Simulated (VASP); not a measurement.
## LaCrGe3: input slips in a magnetic run and what they do

Some runs on the magnet LaCrGe3 get a fault in the input on purpose. Which of them show, and how? The starting structure is a measured crystal structure from the Crystallography Open Database. The reference starts from ferromagnetic moments.

Program: VASP 6.6.1. Level of theory: Kohn-Sham DFT with plane waves and PAW; PBEsol. Results are calculated unless marked as measured.

## 1. Starting point

The structure is hexagonal, space group P6_3/mmc (No. 194). Conventional cell: a = 6.200 Å, b = 6.200 Å, c = 5.766 Å, α = 90.00°, β = 90.00°, γ = 120.00°. Nearest to La lie 12 Ge at 3.11 to 3.25 Å. Ge has 2 Cr at 2.53 Å and 2 Ge at 2.60 Å and 4 La at 3.11 to 3.25 Å nearest. Nearest to Cr lie 6 Ge at 2.53 Å. Farther neighbours are not listed.

As a file:

```cif
data_structure
_symmetry_space_group_name_H-M 'P6_3/mmc'
_symmetry_Int_Tables_number 194
_cell_length_a 6.2004
_cell_length_b 6.2004
_cell_length_c 5.7660
_cell_angle_alpha 90.000
_cell_angle_beta 90.000
_cell_angle_gamma 120.000
_cell_volume 191.98
loop_
_atom_site_label
_atom_site_type_symbol
_atom_site_symmetry_multiplicity
_atom_site_Wyckoff_symbol
_atom_site_fract_x
_atom_site_fract_y
_atom_site_fract_z
_atom_site_occupancy
La1 La 2 d 0.66667 0.33333 0.25000 1
Ge1 Ge 6 h 0.38670 0.19335 0.75000 1
Cr1 Cr 2 a 0.00000 0.00000 0.50000 1
```

## 2. Reference run

INCAR

```
SYSTEM = LaCrGe3
PREC = Accurate
ENCUT = 400
EDIFF = 1E-06
NELM = 150
ISMEAR = 1
SIGMA = 0.15
LREAL = .FALSE.
ALGO = Normal
GGA = PS
NBANDS = 85
ISPIN = 2
MAGMOM = 0 0 0 0 0 0 0 0 3 3
LMAXMIX = 6
AMIX = 0.2
BMIX = 1E-04
AMIX_MAG = 0.8
BMIX_MAG = 1E-04
LORBIT = 11
LWAVE = .FALSE.
LCHARG = .FALSE.
KPAR = 8
```

POSCAR

```
LaCrGe3
1.0
    6.2004000000      0.0000000000      0.0000000000
   -3.1002000000      5.3697039136      0.0000000000
    0.0000000000      0.0000000000      5.7660000000
La Ge Cr
2 6 2
Direct
    0.6666666667      0.3333333333      0.2500000000
    0.3333333333      0.6666666667      0.7500000000
    0.3866999999      0.1933499999      0.7500000000
    0.1933499999      0.8066500001      0.2500000000
    0.8066500001      0.6133000001      0.7500000000
    0.6133000001      0.8066500001      0.2500000000
    0.8066500001      0.1933499999      0.7500000000
    0.1933499999      0.3866999999      0.2500000000
    0.0000000000      0.0000000000      0.5000000000
    0.0000000000      0.0000000000      0.0000000000
```

KPOINTS

```
Automatic mesh
0
Gamma
6 6 6
0 0 0
```

Potentials, in the order of the species: La, Ge_d and Cr_pv (PBE family, release 64).

Command:

```sh
mpirun -np 8 vasp_std
```

Output:

```text
[banner, memory and clock lines left out]
running    8 mpi-ranks, on    1 nodes
 distrk:  each k-point on    1 cores,    8 groups
 distr:  one band on    1 cores,    1 groups

 POSCAR found type information on POSCAR LaGeCr
 POSCAR found :  3 types and      10 ions
|                                                                             |
|           W    W    AA    RRRRR   N    N  II  N    N   GGGG   !!!           |
|           W    W   A  A   R    R  NN   N  II  NN   N  G    G  !!!           |
|           W    W  A    A  R    R  N N  N  II  N N  N  G       !!!           |
|           W WW W  AAAAAA  RRRRR   N  N N  II  N  N N  G  GGG   !            |
|           WW  WW  A    A  R   R   N   NN  II  N   NN  G    G                |
|           W    W  A    A  R    R  N    N  II  N    N   GGGG   !!!           |
|                                                                             |
|     For optimal performance we recommend to set                             |
|       NCORE = 2 up to number-of-cores-per-socket                            |
|     NCORE specifies how many cores store one orbital (NPAR=cpu/NCORE).      |
|     This setting can greatly improve the performance of VASP for DFT.       |
|     The default, NCORE=1 might be grossly inefficient on modern             |
|     multi-core architectures or massively parallel machines. Do your [...]  |
|     Unfortunately you need to use the default for GW and RPA                |
|     calculations (for HF NCORE is supported but not extensively tested      |
|     yet).                                                                   |
|                                                                             |

|                                                                             |
|               ----> ADVICE to this user running VASP <----                  |
|                                                                             |
|     You enforced a specific xc type in the INCAR file but a different       |
|     [... a line on the potential file left out ...]
|     I HOPE YOU KNOW WHAT YOU ARE DOING!                                     |
|                                                                             |

 LDA part: xc-table for (Slater+PW92), standard interpolation
 POSCAR, INCAR and KPOINTS ok, starting setup
 FFT: planning ... GRIDC
 FFT: planning ... GRID_SOFT
 FFT: planning ... GRID
 WAVECAR not read
 entering main loop
       N       E                     dE             d eps       ncg     rms          rms(c)
DAV:   1     0.159978003464E+04    0.15998E+04   -0.43923E+04 11014   0.319E+03
DAV:   2     0.384012070841E+03   -0.12158E+04   -0.11215E+04  9544   0.869E+02
DAV:   3    -0.383256494417E+01   -0.38784E+03   -0.36110E+03  9672   0.279E+02
DAV:   4    -0.663389875709E+02   -0.62506E+02   -0.58566E+02 13125   0.107E+02
DAV:   5    -0.710274769369E+02   -0.46885E+01   -0.45994E+01 15600   0.320E+01    0.311E+01
DAV:   6    -0.841906111034E+02   -0.13163E+02   -0.18006E+02 14896   0.365E+01    0.448E+01
DAV:   7    -0.649775322496E+02    0.19213E+02   -0.68540E+01 14323   0.358E+01    0.844E+00
DAV:   8    -0.660393963071E+02   -0.10619E+01   -0.13867E+01 16144   0.107E+01    0.639E+00
DAV:   9    -0.657381449079E+02    0.30125E+00   -0.23867E+00 15400   0.558E+00    0.277E+00
DAV:  10    -0.657700534817E+02   -0.31909E-01   -0.52652E-01 16056   0.257E+00    0.203E+00
DAV:  11    -0.657502650191E+02    0.19788E-01   -0.59679E-02 15627   0.109E+00    0.136E+00
DAV:  12    -0.657364188394E+02    0.13846E-01   -0.10320E-01 14672   0.145E+00    0.372E-01
DAV:  13    -0.657363480555E+02    0.70784E-04   -0.10310E-02 14440   0.585E-01    0.268E-01
DAV:  14    -0.657361772186E+02    0.17084E-03   -0.40559E-03 15336   0.338E-01    0.130E-01
DAV:  15    -0.657362767008E+02   -0.99482E-04   -0.52015E-04 16832   0.109E-01    0.757E-02
DAV:  16    -0.657363701366E+02   -0.93436E-04   -0.37196E-04 14944   0.834E-02    0.351E-02
DAV:  17    -0.657363836410E+02   -0.13504E-04   -0.10871E-04 16320   0.446E-02    0.222E-02
DAV:  18    -0.657363967896E+02   -0.13149E-04   -0.41690E-05 13928   0.222E-02    0.120E-02
DAV:  19    -0.657364030164E+02   -0.62268E-05   -0.27125E-05 13416   0.150E-02    0.839E-03
DAV:  20    -0.657364043401E+02   -0.13237E-05   -0.75715E-06 13112   0.104E-02    0.570E-03
DAV:  21    -0.657364038494E+02    0.49074E-06   -0.10929E-06  8056   0.589E-03
   1 F= -.65736404E+02 E0= -.65734728E+02  d E =-.502903E-02  mag=     2.6614
```

Elapsed: 2.8 min, on 8 MPI ranks of AMD EPYC 7R43, shared host; peak memory 4.7 GiB; 22 min of CPU time.

The logs omit lines about the potential files and the build; timing stands in the text.

Parts of OUTCAR (step 2):

```text
ion  position               nearest neighbor table
   1  0.667  0.333  0.250-   6 3.11   8 3.11   4 3.11   4 3.11   6 3.11   8 3.11   5 3.25   5 3.25
                             7 3.25   7 3.25   3 3.25   3 3.25
   2  0.333  0.667  0.750-   3 3.11   5 3.11   7 3.11   7 3.11   3 3.11   5 3.11   8 3.25   8 3.25
                             4 3.25   4 3.25   6 3.25   6 3.25
   3  0.387  0.193  0.750-   9 2.53  10 2.53   5 2.60   7 2.60   2 3.11   2 3.11   1 3.25   1 3.25

  LATTYP: Found a hexagonal cell.
 ALAT       =     6.2004000000
 C/A-ratio  =     0.9299400039

 Subroutine GETGRP returns: Found 24 space group operations
 (whereof 12 operations were pure point group operations)

The static configuration has the point symmetry D_3d.
 The point group associated with its full space group is D_6h.

 Found     28 irreducible k-points:

   k-points           NKPTS =     28   k-points in BZ     NKDIM =     28   number of bands    NBANDS=     85

   dimension x,y,z NGX =    40 NGY =   40 NGZ =   40
   dimension x,y,z NGXF=    80 NGYF=   80 NGZF=   80

   ENCUT  =  400.0 eV  29.40 Ry    5.42 a.u.  10.11 10.11  9.40*2*pi/ulx,y,z

   NELECT =     130.0000    total number of electrons

 k-points in reciprocal lattice and weights: Automatic mesh
   0.00000000  0.00000000  0.00000000       0.005
   0.16666667  0.00000000  0.00000000       0.028
   0.33333333  0.00000000  0.00000000       0.028
   0.50000000  0.00000000  0.00000000       0.014
   0.16666667  0.16666667  0.00000000       0.028
   0.33333333  0.16666667  0.00000000       0.056
   0.33333333  0.33333333  0.00000000       0.009
   0.00000000  0.00000000  0.16666667       0.009
   0.16666667  0.00000000  0.16666667       0.056
[...]
0.33333333  0.16666667  0.50000000       0.056
   0.33333333  0.33333333  0.50000000       0.009

 average (electrostatic) potential at core
       1 -95.4307       2 -95.4307       3 -70.4258       4 -70.4258       5 -70.4258
       6 -70.4258       7 -70.4258       8 -70.4258       9 -67.7898      10 -67.7898

 E-fermi :   8.5066

 spin component 1
 k-point     1 :       0.0000    0.0000    0.0000
  band No.  band energies     occupation
    ...
     62       6.7358      1.00000
     63       7.4661      1.00000
     64       7.4661      1.00000
     65       7.9397      1.00000
     66       7.9397      1.00000
     67       8.7345     -0.02678
     68       8.7345     -0.02678
     69       8.7383     -0.02562
     70       9.2431     -0.00000
     71       9.5645     -0.00000
    ...

 k-point     2 :       0.1667    0.0000    0.0000
  band No.  band energies     occupation
    ...
     62       6.9273      1.00000
     63       7.2047      1.00000
     64       7.5623      1.00000
     65       7.9280      1.00000
     66       7.9428      1.00000
     67       8.8920     -0.00084
     68       8.9936     -0.00002
     69       8.9973     -0.00002
     70       9.1288     -0.00000
     71       9.3068     -0.00000
    ...

 k-point     3 :       0.3333    0.0000    0.0000
  band No.  band energies     occupation
    ...
     62       6.8402      1.00000
     63       7.0000      1.00000
     64       7.7001      1.00000
     65       7.9272      1.00000
     66       7.9449      1.00000
     67       9.0405     -0.00000
     68       9.1333     -0.00000
     69       9.2556     -0.00000
     70       9.3940     -0.00000
     71       9.6221     -0.00000
    ...

 k-point     4 :       0.5000    0.0000    0.0000
  band No.  band energies     occupation
    ...
     62       6.7857      1.00000
     63       7.1529      1.00000
     64       7.4851      1.00000
     65       7.9331      1.00000
     66       7.9451      1.00000
     67       9.0479     -0.00000
     68       9.2320     -0.00000
     69       9.4962     -0.00000
     70       9.6026     -0.00000
     71       9.6311     -0.00000
    ...

 k-point     5 :       0.1667    0.1667    0.0000
  band No.  band energies     occupation
    ...
     62       6.6969      1.00000
     63       7.0201      1.00000
     64       7.7034      1.00000
     65       7.9242      1.00000
     66       7.9468      1.00000
     67       8.8988     -0.00068
     68       9.0343     -0.00000
     69       9.2004     -0.00000
     70       9.2981     -0.00000
     71       9.4974     -0.00000
    ...

 k-point     6 :       0.3333    0.1667    0.0000
  band No.  band energies     occupation
    ...
     62       6.6602      1.00000
     63       7.2032      1.00000
     64       7.7078      1.00000
     65       7.9345      1.00000
     66       7.9474      1.00000
     67       8.8428     -0.00339
     68       9.0306     -0.00000
     69       9.2713     -0.00000
     70       9.5462     -0.00000
     71       9.6099     -0.00000
    ...

  Total       -5.4806880     -5.4806880     -5.5284256     -0.0000000     -0.0000000      0.0000000
  in kB      -45.7405072    -45.7405072    -46.1389138     -0.0000000     -0.0000000      0.0000000
  external PRESSURE =     -45.8733094 kB  Pullay stress =       0.0000000 kB

  energy-cutoff  :      400.00
  volume of cell :      191.98
      direct lattice vectors                 reciprocal lattice vectors
     6.200400000  0.000000000  0.000000000     0.161279917  0.093115004  0.000000000
    -3.100200000  5.369703914  0.000000000     0.000000000  0.186230007  0.000000000
     0.000000000  0.000000000  5.766000000     0.000000000  0.000000000  0.173430454

 POSITION                                       TOTAL-FORCE (eV/Angst)
 -----------------------------------------------------------------------------------
      3.10020      1.78990      1.44150        -0.000000      0.000000     -0.000000
     -0.00000      3.57980      4.32450        -0.000000      0.000000      0.000000
      1.79827      1.03823      4.32450        -0.318416     -0.183838     -0.000000
     -1.30193      4.33147      1.44150        -0.318416      0.183838     -0.000000
      3.10020      3.29324      4.32450        -0.000000      0.367675     -0.000000
      1.30193      4.33147      1.44150         0.318416      0.183838     -0.000000
      4.40213      1.03823      4.32450         0.318416     -0.183838      0.000000
     -0.00000      2.07646      1.44150         0.000000     -0.367675      0.000000
      0.00000      0.00000      2.88300        -0.000000      0.000000     -0.000000
      0.00000      0.00000      0.00000        -0.000000      0.000000     -0.000000
 -----------------------------------------------------------------------------------
    total drift:                               -0.000000      0.000000      0.000000

  FREE ENERGIE OF THE ION-ELECTRON SYSTEM (eV)
  ---------------------------------------------------
  free  energy   TOTEN  =       -65.7364038494 eV

  energy  without entropy=      -65.7313748166  energy(sigma->0) =      -65.73472751

 total charge
# of ion       s       p       d       f       tot
--------------------------------------------------
    1        2.023   5.617   0.770   0.193   8.602
    2        2.023   5.617   0.770   0.193   8.602
    3        1.145   1.223  10.030   0.000  12.398
    4        1.145   1.223  10.030   0.000  12.398
    5        1.145   1.223  10.030   0.000  12.398
    6        1.145   1.223  10.030   0.000  12.398
    7        1.145   1.223  10.030   0.000  12.398
    8        1.145   1.223  10.030   0.000  12.398
    9        0.272   6.261   4.253   0.000  10.786
   10        0.272   6.261   4.253   0.000  10.786
--------------------------------------------------
tot         11.459  31.090  70.228   0.385 113.163

 magnetization (x)
# of ion       s       p       d       f       tot
--------------------------------------------------
    1       -0.004  -0.004  -0.041  -0.018  -0.066
    2       -0.004  -0.004  -0.041  -0.018  -0.066
    3       -0.010  -0.038   0.004   0.000  -0.045
    4       -0.010  -0.038   0.004   0.000  -0.045
    5       -0.010  -0.038   0.004   0.000  -0.045
    6       -0.010  -0.038   0.004   0.000  -0.045
    7       -0.010  -0.038   0.004   0.000  -0.045
    8       -0.010  -0.038   0.004   0.000  -0.045
    9        0.009   0.015   1.557   0.000   1.581
   10        0.009   0.015   1.557   0.000   1.581
--------------------------------------------------
tot         -0.049  -0.207   3.054  -0.036   2.762

[... 6 further parts left out ...]
```

The PAW data sets were made with PBE, which is usual practice but a small mismatch for other functionals. At this level the cell is under a tension of 4.6 GPa, so at these settings it is away from equilibrium.

Reference: the moments inside the Cr spheres have a mean size of 1.58 μB, and the cell carries 2.66 μB, with no gap.

## 3. Run with a smearing far too wide

A slip made on purpose: a smearing far too wide. Against step 2 the input has ISMEAR = -1 and SIGMA = 0.8 (also changed: NELM).

INCAR, as its differences from that of step 2:

```diff
@@ -4,5 +4,5 @@
 EDIFF = 1E-06
-NELM = 150
-ISMEAR = 1
-SIGMA = 0.15
+NELM = 60
+ISMEAR = -1
+SIGMA = 0.8
 LREAL = .FALSE.
```

POSCAR is that of step 2.

KPOINTS is that of step 2.

Command:

```sh
mpirun -np 8 vasp_std
```

Output:

```text
[banner, memory and clock lines left out]
running    8 mpi-ranks, on    1 nodes
[...]
[... a notice as in an earlier step ...]

 [... a notice as in an earlier step ...]

 LDA part: xc-table for (Slater+PW92), standard interpolation
 POSCAR, INCAR and KPOINTS ok, starting setup
[...]
entering main loop
       N       E                     dE             d eps       ncg     rms          rms(c)
DAV:   1     0.159786079623E+04    0.15979E+04   -0.43923E+04 11014   0.319E+03
DAV:   2     0.375260077559E+03   -0.12226E+04   -0.11241E+04  9544   0.870E+02
DAV:   3    -0.149041892989E+02   -0.39016E+03   -0.36586E+03  9672   0.280E+02
DAV:   4    -0.746257563067E+02   -0.59722E+02   -0.55995E+02 13125   0.107E+02
[...]
DAV:  50    -0.729224410245E+02   -0.10864E-05   -0.10848E-05  5555   0.857E-04    0.298E-04
DAV:  51    -0.729224421162E+02   -0.10917E-05   -0.10926E-05  5555   0.833E-04    0.330E-04
DAV:  52    -0.729224430749E+02   -0.95863E-06   -0.96287E-06  5530   0.806E-04
[...]
|           W    W   A  A   R    R  NN   N  II  NN   N  G    G  !!!           |
|           W    W  A    A  R    R  N N  N  II  N N  N  G       !!!           |
|           W WW W  AAAAAA  RRRRR   N  N N  II  N  N N  G  GGG   !            |
|           WW  WW  A    A  R   R   N   NN  II  N   NN  G    G                |
|           W    W  A    A  R    R  N    N  II  N    N   GGGG   !!!           |
|                                                                             |
|     Your highest band is occupied at some k-points! Unless you are          |
|     performing a calculation for an insulator or semiconductor, without     |
|     unoccupied bands, you have included TOO FEW BANDS!! Please increase     |
|     the parameter NBANDS in file INCAR to ensure that the highest band      |
|     is unoccupied at all k-points. It is always recommended to include      |
|     a few unoccupied bands to accelerate the convergence of                 |
|     molecular-dynamics runs (even for insulators or semiconductors),        |
|     since the presence of unoccupied bands improves wavefunction            |
|     prediction and helps to suppress 'band-crossings'.                      |
|                                                                             |

   1 F= -.72922443E+02 E0= -.65329515E+02  d E =-.151859E+02  mag=    -0.0000
```

The job ended after 5.7 min (8 MPI ranks; peak memory 5 GiB; 45 min of CPU time).

From OUTCAR (step 3):

```text
  Total        3.0125695      3.0125695      0.6946807      0.0000000     -0.0000000      0.0000000
  in kB       25.1421826     25.1421826      5.7976389      0.0000000     -0.0000000      0.0000000
  external PRESSURE =      18.6940013 kB  Pullay stress =       0.0000000 kB

 POSITION                                       TOTAL-FORCE (eV/Angst)
 -----------------------------------------------------------------------------------
      3.10020      1.78990      1.44150        -0.000000      0.000000      0.000000
     -0.00000      3.57980      4.32450        -0.000000     -0.000000      0.000000
      1.79827      1.03823      4.32450        -0.283722     -0.163807      0.000000
     -1.30193      4.33147      1.44150        -0.283722      0.163807      0.000000
      3.10020      3.29324      4.32450        -0.000000      0.327614      0.000000
      1.30193      4.33147      1.44150         0.283722      0.163807      0.000000
      4.40213      1.03823      4.32450         0.283722     -0.163807     -0.000000
     -0.00000      2.07646      1.44150         0.000000     -0.327614     -0.000000
      0.00000      0.00000      2.88300        -0.000000      0.000000      0.000000
      0.00000      0.00000      0.00000        -0.000000      0.000000      0.000000
 -----------------------------------------------------------------------------------
    total drift:                               -0.000000      0.000000      0.000000

  FREE ENERGIE OF THE ION-ELECTRON SYSTEM (eV)
  ---------------------------------------------------
  free  energy   TOTEN  =       -72.9224430749 eV

  energy  without entropy=      -57.7365864158  energy(sigma->0) =      -65.32951475

 magnetization (x)
# of ion       s       p       d       f       tot
--------------------------------------------------
    1        0.000  -0.000  -0.000   0.000   0.000
    2        0.000  -0.000  -0.000   0.000   0.000
    3       -0.000  -0.000  -0.000   0.000  -0.000
    4       -0.000  -0.000  -0.000   0.000  -0.000
    5       -0.000  -0.000  -0.000   0.000  -0.000
    6       -0.000  -0.000  -0.000   0.000  -0.000
    7       -0.000  -0.000  -0.000   0.000  -0.000
    8       -0.000  -0.000  -0.000   0.000  -0.000
    9       -0.000  -0.000  -0.000   0.000  -0.000
   10       -0.000  -0.000  -0.000   0.000  -0.000
--------------------------------------------------
tot          0.000  -0.000  -0.000   0.000   0.000

[... 2 parts as in an earlier step ...]

[... 1 further part left out ...]
[key lines of the parts left out:]
E-fermi :   8.2809
```

A smearing far too wide: the moments inside the Cr spheres have a mean size of 0.00 μB, and the cell carries 0.00 μB, with no gap.

(Part 1 of 2 ends here.)

[Lines on the potential files, build, host, timing and source positions are cut from VASP's logs without a mark.]

[Logs are printed without paths, hosts, clocks, repeated set-up lines and the standing remarks that a program may print on its own settings, such as how far it seeks lower states.]

[Hosts, paths, dates, database ids (printed as entryN), source tags and the programs' standing remarks are cut or masked in the printed files.]
